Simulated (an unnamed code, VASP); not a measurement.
**Cross-check of PbI2 between VASP and the unnamed code**

Aim: how closely do two programs agree when they are given the same cell, functional and k mesh?

Program: the unnamed code. Level of theory: plane waves, with VASP 6.6.1 beside it; G0W0 gap at PBE. Results are calculated unless marked as measured.

### Step 1. The starting structure

The structure is trigonal, space group P-3m1 (No. 164). The conventional cell has a = 4.555 Å, b = 4.555 Å, c = 6.977 Å, α = 90.00°, β = 90.00°, γ = 120.00°. Pb has 6 I at 3.21 Å nearest. Nearest to I lie 3 Pb at 3.21 Å. Farther neighbours and most contacts between anions are not listed.

As a file:

```cif
data_structure
_symmetry_space_group_name_H-M 'P-3m1'
_symmetry_Int_Tables_number 164
_cell_length_a 4.5550
_cell_length_b 4.5550
_cell_length_c 6.9770
_cell_angle_alpha 90.000
_cell_angle_beta 90.000
_cell_angle_gamma 120.000
_cell_volume 125.36
loop_
_atom_site_label
_atom_site_type_symbol
_atom_site_symmetry_multiplicity
_atom_site_Wyckoff_symbol
_atom_site_fract_x
_atom_site_fract_y
_atom_site_fract_z
_atom_site_occupancy
Pb1 Pb 1 a 0.00000 0.00000 0.00000 1
I1 I 2 d 0.33333 0.66667 0.26500 1
```

### Step 2. The unnamed code: G0W0 gap, PBE

The unnamed code runs on its default PAW (the set named soft_2) files.

Quasiparticle shifts depend on high empty states and on the cores, so they are the hardest test of two PAW sets.

Contents of input.yaml:

```yaml
crystal:
  lattice:
    - [4.555, 0.0, 0.0]
    - [-2.2775, 3.9447457142, 0.0]
    - [0.0, 0.0, 6.977]
  atoms:
    - { symbol: Pb, position: [0.0, 0.0, 0.0] }
    - { symbol: I, position: [0.3333333333, 0.6666666667, 0.265] }
    - { symbol: I, position: [0.6666666667, 0.3333333333, 0.735] }
hamiltonian:
  xc: pbe
  pseudopotentials: { kind: paw }
kpoints:
  mp_grid: { grid: [3, 3, 2] }
scf:
  occupations: { method: fixed }
gw:
  n_empty_bands: 361
  ecut_chi: 120.0
  qp_bands: [v2, c2]
  qp_kpoints: band_edges
  screening: { model: contour_deformation }
```

On the command line:

```
dft run input.yaml --threads 4 --pin off --max-ram 9216MiB --backend cpu --events-out ev --progress --plain --runs-dir out
```

Numbers of over 12 decimals in the logs are rounded to 6 here.

The log of the run:

```text
Engine: dft, aarch64-unknown-linux-gnu
Pseudopotentials: kind: paw
Pseudopotential: Pb, paw, valence charge 14, recommended cutoff 420 eV (normal), Pb.paw
Pseudopotential: I, paw, valence charge 17, recommended cutoff 420 eV (normal), I.paw
Functional definition: PBE
  parameter kappa = 0.804
  parameter beta = 0.066725
  exchange = pbe_x(kappa = kappa, mu = beta*pi^2/3)
  correlation = pbe_c(beta = beta)
Crystal: 3 atoms, lattice volume = 125.365 Å³
Basis set: ecut = 420 eV, 2453 PW (Γ)
Bands: 29, of which v1, the nominal top of the filled ones, is band 24 counted from 1 (23 counted from 0)
Symmetry: 12 space group operations
Space group: P-3m1 (ITA 164), of the structure as read, at distance tolerance 5.0e-5 Å
k-points: 6 of 18
Non-local potential: Pb, projectors of the file, l = 0: 2, l = 1: 2, l = 2: 2, l = 3: 2
Non-local potential: I, projectors of the file, l = 0: 2, l = 1: 2, l = 2: 2, l = 3: 2
PAW form: soft (Blöchl's): semilocal exchange-correlation on the pseudo side does not see the compensation charge
PAW one-centre angular grid: Pb, 590 points (default); XC on 64 Gauss nodes
PAW one-centre angular grid: I, 590 points (default); XC on 64 Gauss nodes
Initial density: superposition of atomic densities (neutral atoms: chi_scale 0, normalization atom), corrected by the library's trained network
Initial wavefunctions: pseudopotential atomic-orbital guess
Functional: x = pbe(κ = 0.804, μ = 0.219515), c = pbe(β = 0.066725)
SCF iter   1: F=—  HF=-26934.167931 eV  |F-HF|=—  |Δ(HF+E_count)|=         —  Δρ=6.54e-4  dr2=4.00e-4  ethr=1.77e-3  ⟨swp⟩=5.0  Hψ=648  notcnv=0  defer=14
preconditioner: auto → Resta (q_TF=auto, 2.325 Å⁻¹)  ε∞=2.7  [insulator: Δε(μ)=2.218 eV  Ē_g=13.495 eV  n_scr=22 (ndim 8)  ℏωp=17.5 eV  f_vac=0.121  ε∞_Penn≈2.7]
SCF iter   2: F=—  HF=-26934.166025 eV  |F-HF|=—  |Δ(HF+E_count)|=   1.91e-3  Δρ=3.92e-4  dr2=1.78e-4  ethr=8.34e-7  ⟨swp⟩=3.0  Hψ=443  notcnv=0  defer=15
SCF iter   3: F=—  HF=-26934.166047 eV  |F-HF|=—  |Δ(HF+E_count)|=   2.17e-5  Δρ=2.51e-4  dr2=5.89e-5  ethr=3.70e-7  ⟨swp⟩=2.7  Hψ=315  notcnv=0  defer=15
SCF iter   4: F=—  HF=-26934.166126 eV  |F-HF|=—  |Δ(HF+E_count)|=   7.92e-5  Δρ=8.31e-5  dr2=6.95e-6  ethr=1.23e-7  ⟨swp⟩=2.0  Hψ=314  notcnv=0  defer=14
SCF iter   5: F=—  HF=-26934.166140 eV  |F-HF|=—  |Δ(HF+E_count)|=   1.35e-5  Δρ=6.87e-5  dr2=5.28e-6  ethr=1.45e-8  ⟨swp⟩=2.0  Hψ=222  notcnv=0  defer=15
SCF iter   6: F=—  HF=-26934.166137 eV  |F-HF|=—  |Δ(HF+E_count)|=   2.79e-6  Δρ=1.12e-5  dr2=1.16e-7  ethr=1.10e-8  ⟨swp⟩=2.0  Hψ=312  notcnv=0  defer=15
SCF iter   7: F=-26934.166137 eV  HF=-26934.166137 eV  |F-HF|=8.89e-8  |Δ(HF+E_count)|=   4.55e-8  Δρ=8.22e-6  dr2=7.42e-8  ethr=2.08e-10  ⟨swp⟩=11.7  Hψ=856  notcnv=0
SCF 1 converged in 7 iterations: F = -26934.166137 eV  dr2 = 7.42e-8
  greatest PAW one-centre occupation: 0.999 electrons in one spin orbital (limit 2), on the I atom at site 2 (counted from 0), in its partial waves of l = 2
NSCF: frozen V_eff on 6 k-points
G₀W₀ screening: q 1/6
G₀W₀ screening: q 2/6 (q-point 3)
G₀W₀ screening: q 3/6 (q-point 4)
G₀W₀ screening: q 4/6 (q-point 5)
G₀W₀ screening: q 5/6 (q-point 6)
G₀W₀ screening: q 6/6 (q-point 2)
G₀W₀ self-energy: k 1/5
G₀W₀ self-energy: k 2/5
G₀W₀ self-energy: k 3/5
G₀W₀ self-energy: k 4/5
G₀W₀ self-energy: k 5/5
NSCF: frozen V_eff on 1 k-points
NSCF: frozen V_eff on 1 k-points
SCF converged after 7 iterations
Free energy (F): -26934.166137 eV
Harris-Foulkes:  -26934.166137 eV  (|F-HF|=8.89e-8)
Internal energy: -26934.166137 eV  (E = F + TS)
E sigma→0 (E₀):  -26934.166137 eV
Fermi energy:    5.163739 eV
--- Per-component energies (eV) ---
  E_band       = -870.568176
  E_kinetic    = 664.373996
  E_local      = -5494.622618  (includes V_loc(G=0)·N_el)
  E_nonlocal   = 168.104809
  E_hartree    = 2671.865273
  E_xc         = -477.260936
  E_vxc        = -389.761506  (∫ρ·V_xc dr)
  E_paw        = -20034.941306  (= ΣΔE_a)
  E_vpaw       = -1162.412066  (= ΣTr[D̂ρ^β])
  E_aug_tail   = 0.000029  (compensation charges beyond the density's cutoff)
  E_ewald      = -4431.685384
  E_smearing   = -0.000000  (= −TS)
  E_closure    = -0.000000  (closes the sum)
  Σ components = -26934.166137   (vs F -26934.166137, Δ=0.00e0)
--- Band table (eV; the first three rows and the last of 6) ---
  k-point 0: bands = [... 20 lower, 4.1370, 4.2288, 4.2288, 4.4473, 7.6209, 8.5193, 8.5193, 11.5714, ... 1 higher]
  k-point 1: bands = [... 20 lower, 4.0021, 4.4073, 4.4073, 5.1637, 7.3781, 8.3322, 8.3322, 11.5804, ... 1 higher]
  k-point 2: bands = [... 20 lower, 3.2413, 4.1022, 4.4166, 4.8456, 8.0389, 8.8485, 9.3830, 10.5959, ... 1 higher]
  k-point 5: bands = [... 20 lower, 2.4859, 4.3901, 4.3901, 5.0830, 8.5357, 8.5357, 9.3296, 12.2153, ... 1 higher]
--- G₀W₀: contour deformation, 6 samples at zero and on the imaginary axis and 1 off it, 18 q-points, 361 empty bands' worth ---
  eigenvalues of the whole cell's RPA ε∞ on this k-mesh (on a slab, of 1 + 4πα/V) = 4.8939, 6.6919, 6.6919; static W/v taken at q = 0 is 0.162752
  bands read: the sum over 385 bands ends inside a degenerate multiplet in 2 slots, whose members it reads at an even weight; the widest, k=0: bands 385 to 386 (counted from 1) at 1/2 each
  gw.qp_kpoints: band_edges: 5 of 6 stored k-points solved, in 1 pass; an edge of the gap read off the rows below is read off those points alone
    valence top: of the k-points left out ik 4 came nearest to being solved in a further pass, in band 24 (counted from 1, as in the quasiparticle table): it holds the edge there only if its correction is more favourable than any solved in that band by at least 0.694 eV; those differ by 0.068 eV
    conduction bottom: of the k-points left out ik 4 came nearest to being solved in a further pass, in band 25 (counted from 1, as in the quasiparticle table): it holds the edge there only if its correction is more favourable than any solved in that band by at least 2.099 eV; those differ by 0.054 eV
    ik  band        ε_KS         Σx   Σc(E_QP)       V_xc       Z   E_QP_lin       E_QP  E_QP is
     0    23      4.2288   -17.5070     2.0975   -14.5226  0.7450     3.3231     3.3420  root
     0    24      4.4473   -17.3635     1.9307   -14.6305  0.7452     3.6299     3.6451  root
     0    25      7.6209    -7.3796    -3.5736   -11.1250  0.7870     7.7932     7.7927  root
     0    26      8.5193    -8.4303    -3.6742   -12.3777  0.7767     8.7939     8.7927  root
     1    23      4.4073   -17.6319     2.0251   -14.7296  0.7481     3.5125     3.5302  root
     1    24      5.1637   -17.4014     1.3056   -15.3415  0.7629     4.3992     4.4095  root
     1    25      7.3781    -7.2236    -3.5925   -10.9867  0.7908     7.5490     7.5486  root
     1    26      8.3322    -8.1857    -3.6067   -12.0501  0.7799     8.5909     8.5899  root
     2    23      4.4166   -17.6135     2.0198   -14.7211  0.7474     3.5264     3.5439  root
     2    24      4.8456   -17.1875     1.5109   -14.8768  0.7585     4.0331     4.0459  root
     2    25      8.0389    -7.7478    -3.5995   -11.5485  0.7851     8.2407     8.2400  root
     2    26      8.8485    -8.6501    -3.6603   -12.5961  0.7749     9.1357     9.1343  root
     3    23      4.1005   -17.2742     2.1349   -14.2453  0.7427     3.1864     3.2064  root
     3    24      4.5397   -16.8168     1.5951   -14.3990  0.7557     3.7026     3.7170  root
     3    25      8.4353    -8.3174    -3.6073   -12.1330  0.7801     8.6442     8.6435  root
     3    26      9.1512    -8.5386    -3.7251   -12.5381  0.7715     9.4270     9.4255  root
     5    23      4.3901   -17.4576     1.9923   -14.6060  0.7463     3.5135     3.5308  root
     5    24      5.0830   -17.4928     1.4239   -15.2872  0.7610     4.2898     4.3014  root
     5    25      8.5357    -7.9705    -3.6077   -11.8032  0.7814     8.7615     8.7607  root
     5    26      8.5357    -7.9705    -3.6077   -11.8032  0.7814     8.7615     8.7607  root
```

It took 37 s on 4 threads of Arm Neoverse V1, shared host; peak memory 1.3 GiB; 2.1 min of CPU time.

(Continued in part 2 of 2.)

[Lines on the potential files, build, host, timing and source positions are cut from VASP's logs without a mark.]

[Logs are printed without paths, hosts, clocks, repeated set-up lines and the standing remarks that a program may print on its own settings, such as how far it seeks lower states.]

[Hosts, paths, dates, database ids (printed as entryN), source tags and the programs' standing remarks are cut or masked in the printed files.]
